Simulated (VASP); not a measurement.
C:

```
C
1.0
     2.44234    0.00000    0.00000
    -1.22117    2.11513    0.00000
     0.00000    0.00000    6.46406
C
4
Direct
  0.00000 0.00000 0.25000
  0.00000 0.00000 0.75000
  0.33333 0.66667 0.25000
  0.66667 0.33333 0.75000
```

```yaml
Program: VASP 6.6.1
Task: relaxation of cell and atoms
Functional: LDA
Potentials_or_basis: VASP PAW LDA potentials, recommended
Cutoff: 350 eV
k_mesh: 9 × 9 × 2
Occupations: gaussian, width 0.02 eV
Spin: no spin polarisation
```

At the start: pressure -4.4 GPa; volume 8.35 Å³/atom.

Q: How do energy, volume and symmetry change on relaxing?

A: After 19 steps the energy has fallen by 11.8 meV/atom and the volume is 7.83 Å³/atom (-6.2 %); space group P6_3/mmc (No. 194).

Step by step:
| step | energy change (eV) | largest force (eV/Å) | pressure (GPa) | volume (Å³) |
| --- | --- | --- | --- | --- |
| 1 | 0.0000 | 0.0000 | -4.40 | 33.39 |
| 2 | -0.0151 | 0.0000 | 3.95 | 32.30 |
| 3 | -0.0156 | 0.0000 | 2.60 | 32.47 |
| 4 | -0.0280 | 0.0000 | 2.03 | 32.21 |
| 5 | -0.0466 | 0.0000 | 0.42 | 31.45 |
| 6 | -0.0472 | 0.0000 | 0.10 | 31.30 |
| 7 | -0.0471 | 0.0000 | 0.15 | 31.32 |
| 8 | -0.0471 | 0.0000 | -0.07 | 31.35 |
| 9 | -0.0472 | 0.0000 | 0.04 | 31.34 |
| 10 | -0.0472 | 0.0000 | -0.01 | 31.34 |
| 11 | -0.0472 | 0.0000 | -0.09 | 31.33 |
| 12 | -0.0472 | 0.0000 | -0.07 | 31.33 |
| 13 | -0.0472 | 0.0000 | -0.05 | 31.32 |
| 14 | -0.0472 | 0.0000 | -0.02 | 31.31 |
| 15 | -0.0472 | 0.0000 | -0.05 | 31.32 |
| 16 | -0.0472 | 0.0000 | -0.04 | 31.32 |
| 17 | -0.0472 | 0.0000 | -0.03 | 31.32 |
| 18 | -0.0472 | 0.0000 | -0.04 | 31.32 |
| 19 | -0.0472 | 0.0000 | 0.00 | 31.32 |

Final structure:
```
C
1.0
     2.43864    0.00000    0.00000
    -1.21932    2.11193    0.00000
     0.00000    0.00000    6.08076
C
4
Direct
  0.00000 0.00000 0.25000
  0.00000 0.00000 0.75000
  0.33333 0.66667 0.25000
  0.66667 0.33333 0.75000
```

Caveat: the k mesh is coarse (spacing up to 0.49 Å⁻¹), so the values aren't converged.

Cost: the LDA cell relaxation behind this (4 atoms in its input) took 15 s of wall time on one MPI rank of Intel Xeon 6975P-C (Granite Rapids). The command was `mpirun -np 1 vasp_std > vasp.out`. The host was shared with other jobs.

A second look at the settings:

A setting needs another look in the VASP run above. ENCUT = 350 eV lies below the default cutoff (ENMAX) of the C potential. An incomplete basis shows most in the stress, where it acts as a false pressure (Pulay stress), and so also in a relaxed cell. The usual choice for stresses is about 1.3 times the largest ENMAX.

The run was repeated with this line in the INCAR, and nothing else changed:

```
ENCUT = 520
```

|  | first run | second run |
| --- | --- | --- |
| relaxed volume per atom (Å³) | 7.83 | 8.57 |
| relaxed length of the first cell vector (Å) | 2.439 | 2.448 |
| relaxed length of the third cell vector (Å) | 6.081 | 6.605 |

With the change the relaxed volume per atom grows by 0.74 Å³ (9.5 %). As far as this setting goes, the second run's values are the better ones. The other settings and the input cell are as before, and weren't tested.

Both runs used VASP 6.6.1, the later one in a build with local bug fixes that don't change this comparison. The second took 13 s on one core of an Intel Xeon 6975P-C, on a shared host.
